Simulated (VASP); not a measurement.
# Quasiparticle energies of HgS (Metacinnabar) in VASP, part 4 of 7

Aim: the quasiparticle gap of HgS (Metacinnabar), and what it costs to get it. The cell is of the zinc-blende type, one of the forms listed for this formula, which need not be the common one. The start is a cell from a database of measured crystal structures.

VASP 6.6.1, plane waves and PAW; the level of theory is named at each step.

So far, gap on the k-mesh (eV): step 4 (a start with a gap) 0.432.

### Step 6. evGW0 (continued)

Level of this step: evGW0 on HSE06; plane waves and PAW (Hg_sv_GW, S_GW) (VASP).

OUTCAR, selected parts (step 6):

```text
   NELECT =      26.0000    total number of electrons

 E-fermi :   3.3221

 QP shifts <psi_nk| G(iteration)W_0 |psi_nk>: iteration 1
 for sc-GW calculations column KS-energies equals QP-energies in previous step
 and V_xc(KS)=  KS-energies - (<T + V_ion + V_H > + <T+V_H+V_ion>^1  + <V_x>^1)
 k-point   1 :       0.0000    0.0000    0.0000
  band No.  KS-energies  QP-energies   sigma(KS)   V_xc(KS)     V^pw_x(r,r')   Z            occupation Imag(sigma)
    ...
     10      -4.0646      -4.5563     -24.2762     -23.6576     -28.5975       0.7948       2.0000       0.7915
     11       3.1061       2.7390     -16.8652     -16.4119     -18.2871       0.8100       2.0000       0.3850
     12       3.1061       2.7390     -16.8652     -16.4119     -18.2871       0.8100       2.0000       0.3850
     13       3.1061       2.7390     -16.8652     -16.4119     -18.2871       0.8100       2.0000       0.3850
     14       3.5379       3.6236     -11.3157     -11.4178      -8.1696       0.8389       0.0000      -0.3082
     15      10.2368      10.5232      -9.9003     -10.2398      -6.0025       0.8437       0.0000      -0.5325
     16      10.2368      10.5232      -9.9003     -10.2398      -6.0025       0.8437       0.0000      -0.5325
     17      10.2368      10.5232      -9.9003     -10.2398      -6.0025       0.8437       0.0000      -0.5325
    ...

 k-point   2 :       0.1667    0.0000    0.0000
  band No.  KS-energies  QP-energies   sigma(KS)   V_xc(KS)     V^pw_x(r,r')   Z            occupation Imag(sigma)
    ...
     10      -4.0671      -4.5593     -24.2608     -23.6417     -28.5842       0.7948       2.0000       0.7934
     11       1.1445       0.7079     -16.1538     -15.6191     -17.6515       0.8166       2.0000       0.4558
     12       2.8288       2.4431     -16.6466     -16.1700     -18.1379       0.8094       2.0000       0.4038
     13       2.8288       2.4431     -16.6466     -16.1700     -18.1379       0.8094       2.0000       0.4038
     14       4.9863       5.1407     -11.8904     -12.0763      -8.7986       0.8301       0.0000      -0.3319
     15       9.6861       9.8978      -9.6412      -9.8923      -5.7702       0.8431       0.0000      -0.5308
     16      10.6137      10.9052      -9.9978     -10.3438      -6.0140       0.8424       0.0000      -0.5581
     17      10.6137      10.9052      -9.9978     -10.3438      -6.0140       0.8424       0.0000      -0.5581
    ...

 QP shifts <psi_nk| G(iteration)W_0 |psi_nk>: iteration 2
 k-point   1 :       0.0000    0.0000    0.0000
  band No. old QP-enery  QP-energies   sigma(KS)   T+V_ion+V_H  V^pw_x(r,r')   Z            occupation Imag(sigma)
    ...
     10      -4.5563      -4.6513     -24.2688      19.5930     -28.5975       0.7947       2.0000       0.7929
     11       2.7390       2.6884     -16.8413      19.5180     -18.2871       0.8119       2.0000       0.3875
     12       2.7390       2.6884     -16.8413      19.5180     -18.2871       0.8119       2.0000       0.3875
     13       2.7390       2.6884     -16.8413      19.5180     -18.2871       0.8119       2.0000       0.3875
     14       3.6236       3.6282     -11.3266      14.9557      -8.1696       0.8399       0.0000      -0.3112
     15      10.5232      10.5460      -9.9264      20.4766      -6.0025       0.8439       0.0000      -0.5381
     16      10.5232      10.5460      -9.9264      20.4766      -6.0025       0.8439       0.0000      -0.5381
     17      10.5232      10.5460      -9.9264      20.4766      -6.0025       0.8439       0.0000      -0.5381
    ...

 QP shifts <psi_nk| G(iteration)W_0 |psi_nk>: iteration 3
 k-point   1 :       0.0000    0.0000    0.0000
  band No. old QP-enery  QP-energies   sigma(KS)   T+V_ion+V_H  V^pw_x(r,r')   Z            occupation Imag(sigma)
    ...
     10      -4.6513      -4.6696     -24.2673      19.5930     -28.5975       0.7947       2.0000       0.7935
     11       2.6884       2.6808     -16.8390      19.5180     -18.2871       0.8121       2.0000       0.3878
     12       2.6884       2.6808     -16.8390      19.5180     -18.2871       0.8121       2.0000       0.3878
     13       2.6884       2.6808     -16.8390      19.5180     -18.2871       0.8121       2.0000       0.3878
     14       3.6282       3.6273     -11.3286      14.9557      -8.1696       0.8400       0.0000      -0.3117
     15      10.5460      10.5474      -9.9289      20.4766      -6.0025       0.8439       0.0000      -0.5385
     16      10.5460      10.5474      -9.9289      20.4766      -6.0025       0.8439       0.0000      -0.5385
     17      10.5460      10.5474      -9.9289      20.4766      -6.0025       0.8439       0.0000      -0.5385
    ...

 QP shifts <psi_nk| G(iteration)W_0 |psi_nk>: iteration 4
 k-point   1 :       0.0000    0.0000    0.0000
  band No. old QP-enery  QP-energies   sigma(KS)   T+V_ion+V_H  V^pw_x(r,r')   Z            occupation Imag(sigma)
    ...
     10      -4.6696      -4.6731     -24.2670      19.5930     -28.5975       0.7947       2.0000       0.7937
     11       2.6808       2.6795     -16.8389      19.5180     -18.2871       0.8121       2.0000       0.3878
     12       2.6808       2.6795     -16.8389      19.5180     -18.2871       0.8121       2.0000       0.3878
     13       2.6808       2.6795     -16.8389      19.5180     -18.2871       0.8121       2.0000       0.3878
     14       3.6273       3.6269     -11.3289      14.9557      -8.1696       0.8400       0.0000      -0.3118
     15      10.5474      10.5474      -9.9292      20.4766      -6.0025       0.8440       0.0000      -0.5386
     16      10.5474      10.5474      -9.9292      20.4766      -6.0025       0.8440       0.0000      -0.5386
     17      10.5474      10.5474      -9.9292      20.4766      -6.0025       0.8440       0.0000      -0.5386
    ...

[... 8 parts as in an earlier step ...]

[... 29 further parts left out ...]
```

Numbers from this step:

| Item | Value |
| --- | --- |
| quasiparticle gap on the mesh | 0.9474 eV |
| smallest direct quasiparticle gap on the mesh | 0.9474 eV |
| gap of the starting orbitals on the mesh | 0.4318 eV |

QP gap by iteration, by row:

| iteration | gap (eV) | direct gap (eV) |
| --- | --- | --- |
| 1 | 0.8846 | 0.8846 |
| 2 | 0.9398 | 0.9398 |
| 3 | 0.9465 | 0.9465 |
| 4 | 0.9474 | 0.9474 |

GW takes the gap from 0.432 to 0.947 eV. Spin-orbit coupling is left out. The value holds for 276 bands, ENCUTGW = 180 eV and this mesh, and isn't shown to be converged in them. VASP warns that the automatic setting of its frequency mesh failed and advises more k points, so the value is in doubt.

Measured cost of this study's runs, whether or not they are used above (VASP, HgS, 2 atoms, k-mesh 6×6×6, cutoff 330 eV), all on 4 MPI ranks of Intel Xeon 6975P-C (Granite Rapids), shared host:

| run | level | bands | screening cutoff | wall time |
| --- | --- | --- | --- | --- |
| SCF and bands | LDA | – | – | 7.8 s |
| SCF | LDA | – | – | 2 s |
| SCF | HSE06 | – | – | 4.9 min |
| empty bands | HSE06 | – | – | 16 min |
| ALGO = EVGW0 | HSE06 | 276 | 180 eV | 37 min |
| ALGO = EVGW | HSE06 | 276 | 180 eV | 34 min |
| ALGO = QPGW0 | HSE06 | 276 | 180 eV | 86 min |

Each time is that of one step. Some steps read the files of earlier runs, which need not all be listed here.

### Rerun on a finer frequency grid

The log of the run of evGW0 on HSE06 for HgS with 276 bands and a gap of 0.947 eV holds a warning that should have been acted on:

```text
 -----------------------------------------------------------------------------
|                                                                             |
|           W    W    AA    RRRRR   N    N  II  N    N   GGGG   !!!           |
|           W    W   A  A   R    R  NN   N  II  NN   N  G    G  !!!           |
|           W    W  A    A  R    R  N N  N  II  N N  N  G       !!!           |
|           W WW W  AAAAAA  RRRRR   N  N N  II  N  N N  G  GGG   !            |
|           WW  WW  A    A  R   R   N   NN  II  N   NN  G    G                |
|           W    W  A    A  R    R  N    N  II  N    N   GGGG   !!!           |
|                                                                             |
|     Automatic setting of frequency mesh for GW failed. Frequency mesh       |
|     properly not suitable for determining QP energies. Consider             |
|     increasing number of kpoints.                                           |
|                                                                             |
 -----------------------------------------------------------------------------
```

The input set NOMEGA = 48 and nothing else about the grid, which reaches 318 eV with a spacing of 1.64 eV near 10 eV. Its first step, 1.73 eV, is too large beside a starting gap of 0.43 eV. The warning suggests more k points, but the grid itself can be refined on the same mesh. A coarse grid also brings a wide broadening, because the default CSHIFT goes as OMEGAMAX/NOMEGA, and that shifts the quasiparticle levels.

The cure is more frequencies, with the end of the grid's dense part (OMEGAMAX) set by hand. CSHIFT is fixed as well, or the broadening would change with every grid. After a fresh ground state and empty bands, the GW step runs with these changes:

```diff
-NOMEGA = 48
+NOMEGA = 384
+MAXMEM = 1400
+OMEGAMAX = 30
+CSHIFT = 0.2
```

MAXMEM only caps each rank's memory. Started by `mpirun -np 12 vasp_std`, it gives these band edges in OUTCAR:

```text
 k-point   1 :       0.0000    0.0000    0.0000
  band No. old QP-enery  QP-energies   sigma(KS)   T+V_ion+V_H  V^pw_x(r,r')   Z            occupation Imag(sigma)
    ...
     13       2.9809       2.9797     -16.5388      19.5180     -18.2871       0.7269       2.0000       0.0508
     14       3.3418       3.3406     -11.6156      14.9557      -8.1696       0.7541       0.0000      -0.0563
```

All runs of the test:

| run | NOMEGA | OMEGAMAX (eV) | CSHIFT (eV) | spacing near 10 eV (eV) | grid warning | gap (eV) | wall time |
| --- | --- | --- | --- | --- | --- | --- | --- |
| first run | 48 | default | default | 1.64 | yes | 0.947 | 37 min |
| the same again | 48 | default | default | 1.64 | yes | 0.947 | 32 min |
| test | 192 | 30 | 0.4 | 0.16 | no | 0.428 | 34 min |
| test | 192 | 30 | 0.2 | 0.16 | no | 0.362 | 37 min |
| rerun | 384 | 30 | 0.2 | 0.15 | no | 0.361 | 56 min |
| test | 384 | 30 | 0.1 | 0.15 | no | 0.334 | 90 min |

Doubling the grid from 192 to 384 points moves the gap by 1 meV, and the warning is gone. By the logs the larger grid is hardly any finer near 10 eV, so it doesn't test the spacing there. Halving the broadening from 0.4 to 0.2 eV moves it by 66 meV, and halving it again by 27 meV. Apart from that spacing, that leaves about 0.06 eV of doubt from the frequency integration. The first run was on 4 MPI ranks of Intel Xeon 6975P-C (Granite Rapids), shared host. The new runs used another build of VASP 6.6.1, on 12 MPI ranks of AMD EPYC (Zen 4) in a virtual machine, shared host.

The quasiparticle gap on this mesh is 0.36 eV, not 0.95 eV: the first grid put it 0.59 eV (163 %) too high. The GW correction to the starting gap is -0.07 eV in place of +0.52 eV. Anything else that rests on VASP's first quasiparticle levels still carries the first grid's error. Convergence in the bands, the response cutoff and the k mesh is a separate matter, which this test doesn't settle.

[end of part 4 of 7]

[Lines on the potential files, build, host, timing and source positions are cut from VASP's logs without a mark.]

[Logs are printed without paths, hosts, clocks, repeated set-up lines and the standing remarks that a program may print on its own settings, such as how far it seeks lower states.]

[Hosts, paths, dates, database ids (printed as entryN), source tags and the programs' standing remarks are cut or masked in the printed files.]

[Pressures printed for these runs are not shown converged in the cutoff: they can be off by several GPa and have the wrong sign.]

[In band tables of VASP the shares of atoms and orbitals are scaled to a sum of 1 inside the atoms' spheres.]
